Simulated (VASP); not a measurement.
# Sb: work function with PBE

Slab: Sb.

```xyz
7
Lattice="3.3690 0.0000 0.0000 -1.6845 2.9176 0.0000 0.0000 0.0000 30.9900" Properties=species:S:1:pos:R:3 pbc="T T T"
Sb    1.6845    0.9725    7.5000
Sb    0.0000    1.9451   10.1650
Sb    1.6845    0.9725   12.8300
Sb    0.0000    1.9451   15.4950
Sb    1.6845    0.9725   18.1600
Sb    0.0000    1.9451   20.8250
Sb    1.6845    0.9725   23.4900
```

The cell isn't the ideal one: the (0 0 1) slab of Sb, cut from the database cell, not relaxed.

```json
{"Program": "VASP 6.6.1", "Task": "work function", "Functional": "PBE", "Potentials or basis": "VASP PAW PBE potentials, release 64 (Sb)", "Cutoff": "520 eV", "k mesh": "9 × 9 × 1", "Occupations": "gaussian, width 0.05 eV", "Spin": "no spin polarisation", "Dipole correction": "yes", "Further INCAR settings": "ALGO = Normal; EDIFF = 1e-06"}
```

```
Largest force                   : 0.508 eV/Å
Work function of the upper face : 3.98 eV
Work function of the lower face : 3.98 eV
```

Forces on the atoms (eV/Å):
```
Sb   0.000  0.000  0.269
Sb   0.000  0.000 -0.508
Sb   0.000  0.000  0.204
Sb   0.000  0.000  0.000
Sb   0.000  0.000 -0.204
Sb   0.000  0.000  0.508
Sb   0.000  0.000 -0.269
```

Levels at points of the mesh, in eV from the Fermi level:
```tsv
k point	band 14	band 15	band 16	band 17	band 18	band 19	band 20	band 21
(0.00, 0.00, 0.00)	3.27	3.27	3.51	3.51	3.60	3.78	3.85	3.85
```

It took 4.1 min on 1 thread of Intel(R) Xeon(R) Platinum 8259CL CPU @ 2.50GHz (Skylake/Cascade Lake) (shared host), peak memory 0.45 GiB.

Caveat: the bands computed are all filled at some k points, so no gap is given. The run has no spin-orbit coupling, so splittings on Sb are missing.

Checking the settings:

There is a warning in the output of the VASP run above:

```
Your highest band is occupied at some k-points! Unless you are
performing a calculation for an insulator or semiconductor, without
unoccupied bands, you have included TOO FEW BANDS!! Please increase
the parameter NBANDS in file INCAR to ensure that the highest band
is unoccupied at all k-points. It is always recommended to include
a few unoccupied bands to accelerate the convergence of
molecular-dynamics runs (even for insulators or semiconductors),
since the presence of unoccupied bands improves wavefunction
prediction and helps to suppress 'band-crossings'.
```

With 21 bands the highest one wasn't always empty. A run without an empty band can't tell whether further states should be occupied, and if they should, its results are off.

So the calculation was run again with this line in the INCAR, all else as before:

```
NBANDS = 30
```

The warning no longer appears.

|  | first run | second run |
| --- | --- | --- |
| energy per atom, σ → 0 (eV) | -3.7979 | -3.8166 |
| largest force on an atom (eV/Å) | 0.508 | 0.376 |

With the change the energy per atom falls by 0.0187 eV and the largest force falls by 0.132 eV/Å. As far as this setting goes, the second run's values are the better ones. The other settings and the input cell are as before, and weren't tested.

Both runs used VASP 6.6.1, the later one in a build with local bug fixes that don't change this comparison. The second took 180 s on one core of an Intel Xeon 6975P-C, on a shared host.

Launch command:

```sh
cat potpaw_PBE.64/Sb/POTCAR > POTCAR
mpirun -np 1 vasp_std > vasp.out
```
